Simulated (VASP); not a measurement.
Wanted: the native input for a VASP 6.6.1 run.

| Item | Value |
| --- | --- |
| Task | G0W0 quasiparticle levels |
| Functional | PBE |
| Potentials or basis | VASP PAW PBE potentials, release 64 (Te_GW, Sr_sv_GW) |
| Cutoff | 450 eV |
| k mesh | 4 × 4 × 4 |
| Occupations | gaussian, width 0.01 eV |
| Spin | no spin polarisation |
| GW scheme | G0W0 |
| GW iterations | 1 |
| Cutoff of the response function | 200 |
| Frequency points | 50 |
| Empty bands | 438 |
| Further INCAR settings | ALGO = EVGW0; EDIFF = 1e-08; NBANDS = 446 |

The system is SrTe.

```
Te Sr
1.0
     4.08792    0.00000    0.00000
     0.00000    4.08792    0.00000
     0.00000    0.00000    4.08792
Te Sr
1 1
Direct
  0.50000 0.50000 0.50000
  0.00000 0.00000 0.00000
```

The cell comes from a database or a generator and needn't be the stable form of this composition.

These files were run (other wordings do the same):

POSCAR

```
SrTe
1.0
    4.0879160000      0.0000000000      0.0000000000
    0.0000000000      4.0879160000      0.0000000000
    0.0000000000      0.0000000000      4.0879160000
Te Sr
1 1
Direct
    0.5000000000      0.5000000000      0.5000000000
    0.0000000000      0.0000000000      0.0000000000
```

INCAR.step1

```
SYSTEM = SrTe
  ALGO = Normal
  EDIFF = 1E-8
  ENCUT = 450
  GGA = PE
  ISMEAR = 0
  LASPH = .True.
  LCHARG = .False.
  LREAL = .False.
  LWAVE = .True.
  NELM = 100
  PREC = Accurate
  SIGMA = 0.01
```

INCAR.step2

```
SYSTEM = SrTe
  ALGO = Exact
  EDIFF = 1E-8
  ENCUT = 450
  GGA = PE
  ISMEAR = 0
  ISTART = 1
  LASPH = .True.
  LCHARG = .False.
  LOPTICS = .True.
  LREAL = .False.
  LWAVE = .True.
  NBANDS = 446
  NELM = 1
  PREC = Accurate
  SIGMA = 0.01
```

INCAR.step3

```
SYSTEM = SrTe
  ALGO = EVGW0
  EDIFF = 1E-8
  ENCUT = 450
  ENCUTGW = 200
  GGA = PE
  ISMEAR = 0
  ISTART = 1
  LASPH = .True.
  LCHARG = .False.
  LREAL = .False.
  LWAVE = .False.
  NBANDS = 446
  NBANDSGW = 16
  NELMGW = 1
  NOMEGA = 50
  PREC = Accurate
  PRECFOCK = Fast
  SIGMA = 0.01
```

KPOINTS

```
k-points
0
Gamma
  4 4 4
  0 0 0
```

Potentials or basis: VASP PAW PBE potentials, release 64 (Te_GW, Sr_sv_GW).

Run with:

```sh
$ cat potpaw_PBE.64/Te_GW/POTCAR potpaw_PBE.64/Sr_sv_GW/POTCAR > POTCAR
$ cp INCAR.step1 INCAR
$ mpirun -np 1 vasp_std > vasp.out
$ cp INCAR.step2 INCAR
$ mpirun -np 1 vasp_std > vasp.out
$ cp INCAR.step3 INCAR
$ mpirun -np 1 vasp_std > vasp.out
```

Results of the run:

```
Band gap on the k mesh, mean-field level : 0.45 eV, direct
Quasiparticle gap                        : 1.41 eV
Least direct quasiparticle gap           : 1.41 eV
```

Caveat: screening cutoff and mesh are small and nothing is extrapolated, so the quasiparticle values aren't converged; spin-orbit coupling is left out, which moves the levels of the heavy elements.

Run time: 8.3 min on 1 thread of Intel(R) Xeon(R) 6975P-C (Granite Rapids), with other jobs on the host, peak memory 1.2 GiB.

Checking the settings:

There is a warning in the output of the VASP run above:

```
Automatic setting of frequency mesh for GW failed. Frequency mesh
properly not suitable for determining QP energies. Consider
increasing number of kpoints.
```

The frequency grid, with NOMEGA = 50 and OMEGAMAX left to VASP, is too coarse for a Kohn–Sham gap of 0.45 eV. The warning speaks of k-points, but it appears when OMEGAMAX/NOMEGA is more than about half the Kohn–Sham gap, and a denser frequency grid ends it on the same k mesh.

So the calculation was run again with these lines in the INCAR, all else as before:

```
NOMEGA = 144
OMEGAMAX = 30
```

The warning no longer appears. A third run, with NOMEGA = 240, tests whether that is enough.

|  | first run | second run | third run |
| --- | --- | --- | --- |
| quasiparticle gap (eV) | 1.41 | 1.34 | 1.33 |

The coarse grid made the gap 0.07 eV wider than the second run's. Refining further moves it by only 0.01 eV, so about 1.33 eV is the value to keep from these settings. The k mesh, the bands and the response cutoff are unchanged, so this says nothing about their convergence.

All runs used VASP 6.6.1, the later ones in a build with local bug fixes that don't change this comparison. The second took 17 min on one core of an Intel Xeon 6975P-C, on a shared host.
